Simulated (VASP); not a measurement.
Here is a VASP 6.6.1 calculation.

POSCAR

```
TiO2
1.0
    0.0000000000      2.3968272579      2.3968272579
    2.3968272579      0.0000000000      2.3968272579
    2.3968272579      2.3968272579      0.0000000000
Ti O
1 2
Direct
    0.0000000000      0.0000000000      0.0000000000
    0.2500000000      0.2500000000      0.2500000000
    0.7500000000      0.7500000000      0.7500000000
```

File INCAR.step1:

```
ALGO     = Normal         # electronic algorithm
EDIFF    = 1E-8           # SCF threshold, eV
ENCUT    = 500            # plane-wave cutoff, eV
GGA      = PE             # functional
ISMEAR   = 0              # smearing method
LASPH    = True           # aspherical terms in the spheres
LCHARG   = False          # write CHGCAR
LREAL    = False          # projectors in reciprocal space
LWAVE    = True           # write WAVECAR
NELM     = 80             # most SCF steps
PREC     = Accurate       # precision mode
SIGMA    = 0.01           # smearing width, eV
```

INCAR.step2

```
ALGO     = Exact          # electronic algorithm
EDIFF    = 1E-8           # SCF threshold, eV
ENCUT    = 500            # plane-wave cutoff, eV
GGA      = PE             # functional
ISMEAR   = 0              # smearing method
ISTART   = 1            
LASPH    = True           # aspherical terms in the spheres
LCHARG   = False          # write CHGCAR
LOPTICS  = True           # frequency-dependent dielectric function
LREAL    = False          # projectors in reciprocal space
LWAVE    = True           # write WAVECAR
NBANDS   = 72             # bands
NELM     = 1              # most SCF steps
PREC     = Accurate       # precision mode
SIGMA    = 0.01           # smearing width, eV
```

INCAR.step3

```
ALGO     = EVGW0          # electronic algorithm
EDIFF    = 1E-8           # SCF threshold, eV
ENCUT    = 500            # plane-wave cutoff, eV
ENCUTGW  = 80.0           # cutoff of the response function
GGA      = PE             # functional
ISMEAR   = 0              # smearing method
ISTART   = 1            
LASPH    = True           # aspherical terms in the spheres
LCHARG   = False          # write CHGCAR
LREAL    = False          # projectors in reciprocal space
LWAVE    = False          # write WAVECAR
NBANDS   = 72             # bands
NBANDSGW = 20           
NELMGW   = 1            
NOMEGA   = 48             # frequency points
PREC     = Accurate       # precision mode
PRECFOCK = Fast         
SIGMA    = 0.01           # smearing width, eV
```

Contents of KPOINTS:

```
k-points
0
Gamma
  4 4 4
```

Potentials or basis: VASP PAW PBE potentials, release 64 (Ti_sv_GW, O_GW).

Launch:

```sh
$ cat potpaw_PBE.64/Ti_sv_GW/POTCAR potpaw_PBE.64/O_GW/POTCAR > POTCAR
$ cp INCAR.step1 INCAR
$ mpirun -np 1 vasp_std > vasp.out
$ cp INCAR.step2 INCAR
$ mpirun -np 1 vasp_std > vasp.out
$ cp INCAR.step3 INCAR
$ mpirun -np 1 vasp_std > vasp.out
```

(1) Predict the quasiparticle gap.

(2) Predict the least direct quasiparticle gap.

(3) What does it give for the band gap on the k mesh, mean-field level?

Answers

(1) 2.50 eV.

(2) 3.23 eV.

(3) 1.14 eV, indirect (least direct gap 1.85 eV).

Caveat: the k points lie up to 0.57 Å⁻¹ apart; screening cutoff and mesh are small and nothing is extrapolated, so the quasiparticle values aren't converged.

Cost: the VASP run behind this (3 atoms in its input) took 4.1 min of wall time on one MPI rank of Intel Xeon 8259CL. The host was shared, so the time is rough.

Checking the settings:

There is a warning in the output of the VASP run above:

```
Automatic setting of frequency mesh for GW failed. Frequency mesh
properly not suitable for determining QP energies. Consider
increasing number of kpoints.
```

The frequency grid, with NOMEGA = 48 and OMEGAMAX left to VASP, is too coarse for a Kohn–Sham gap of 1.14 eV. The warning speaks of k-points, but it appears when OMEGAMAX/NOMEGA is more than about half the Kohn–Sham gap, and a denser frequency grid ends it on the same k mesh.

The run was repeated with these lines in the INCAR, and nothing else changed:

```
NOMEGA = 96
OMEGAMAX = 30
```

The warning no longer appears. A third run, with NOMEGA = 192, tests whether that is enough.

|  | first run | second run | third run |
| --- | --- | --- | --- |
| quasiparticle gap (eV) | 2.50 | 2.29 | 2.24 |
| least direct quasiparticle gap (eV) | 3.23 | 2.97 | 2.93 |

The coarse grid made the gap 0.21 eV wider than the second run's. Refining further moves it by only 0.05 eV, so about 2.24 eV is the value to keep from these settings. The k mesh, the bands and the response cutoff are unchanged, so this says nothing about their convergence.

All runs used VASP 6.6.1, the later ones in a build with local bug fixes that don't change this comparison. The second took 118 s on one core of an Intel Xeon Platinum 8259CL, on a shared host.
